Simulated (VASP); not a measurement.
The system is B5P.

```
CELL_PARAMETERS angstrom
0.00000 3.20271 3.20271
3.20271 0.00000 3.20271
3.20271 3.20271 0.00000
ATOMIC_POSITIONS crystal
B 0.25000 0.25000 0.25000
B 0.12500 0.62500 0.62500
B 0.62500 0.62500 0.62500
B 0.62500 0.12500 0.62500
B 0.62500 0.62500 0.12500
P 0.00000 0.00000 0.00000
```

The cell was built from a structure type or drawn by symmetry, and may not be a known phase.

```yaml
Program: VASP 6.6.1
Task: relaxation of cell and atoms
Functional: PBE
Potentials_or_basis: VASP PAW PBE potentials, release 64 (B, P)
Cutoff: 500 eV
k_mesh: 4 × 4 × 4
Occupations: gaussian, width 0.2 eV
Spin: no spin polarisation
```

At the start: pressure -30.1 GPa; volume 10.95 Å³/atom.

Where does the relaxation end?

Over 7 steps the energy falls by 493.2 meV/atom and the volume is 7.35 Å³/atom (-32.8 %); space group F-43m (No. 216, to 0.1 Å) before and after.

The path:
```csv
step,energy change (eV),largest force (eV/Å),pressure (GPa),volume (Å³)
1,0.0000,0.0804,-30.08,65.70
2,-2.7247,0.5747,-12.87,48.03
3,-2.9072,0.5976,-1.87,44.32
4,-2.9104,0.5993,0.37,43.73
5,-2.9541,0.1234,1.79,43.50
6,-2.9553,0.0232,2.16,43.46
7,-2.9591,0.0075,-0.39,44.12
```

Final structure:
```xyz
6
Lattice="0.0000 2.8047 2.8047 2.8047 0.0000 2.8047 2.8047 2.8047 0.0000" Properties=species:S:1:pos:R:3 pbc="T T T"
B     1.4023    1.4023    1.4023
B     3.4804    2.1290    2.1290
B     3.4804    3.4804    3.4804
B     2.1290    3.4804    2.1290
B     2.1290    2.1290    3.4804
P     5.6094    2.8047    2.8047
```

Caveat: the k points lie up to 0.49 Å⁻¹ apart in the final cell; the volume moved by over 15 % at a fixed basis, so the end points are rough; the highest band isn't always empty, so the run may have too few bands.

The PBE cell relaxation behind this (6 atoms in its input) took 80 s on one MPI rank of Intel Xeon 8259CL. The command was `mpirun -np 1 vasp_std > vasp.out`. The host was shared with other jobs.

A second look at the settings:

The output of the VASP run above holds a warning:

```
Your highest band is occupied at some k-points! Unless you are
performing a calculation for an insulator or semiconductor, without
unoccupied bands, you have included TOO FEW BANDS!! Please increase
the parameter NBANDS in file INCAR to ensure that the highest band
is unoccupied at all k-points. It is always recommended to include
a few unoccupied bands to accelerate the convergence of
molecular-dynamics runs (even for insulators or semiconductors),
since the presence of unoccupied bands improves wavefunction
prediction and helps to suppress 'band-crossings'.
```

With 14 bands the highest one wasn't always empty. A run without an empty band can't tell whether further states should be occupied, and if they should, its results are off.

The run was repeated with this line in the INCAR, and nothing else changed:

```
NBANDS = 20
```

The warning no longer appears.

|  | first run | second run |
| --- | --- | --- |
| energy per atom, σ → 0 (eV) | -4.8025 | -4.8066 |
| relaxed volume per atom (Å³) | 7.35 | 7.36 |

With the change the energy per atom falls by 0.0041 eV. As far as this setting goes, the second run's values are the better ones. But the second run ends far from its input cell, whose plane waves it kept, so it should be relaxed again from there. The other settings and the input cell are as before, and weren't tested.

Both runs used VASP 6.6.1, the later one in a build with local bug fixes that don't change this comparison. The second took 54 s on one core of an Intel Xeon Platinum 8259CL, on a shared host.
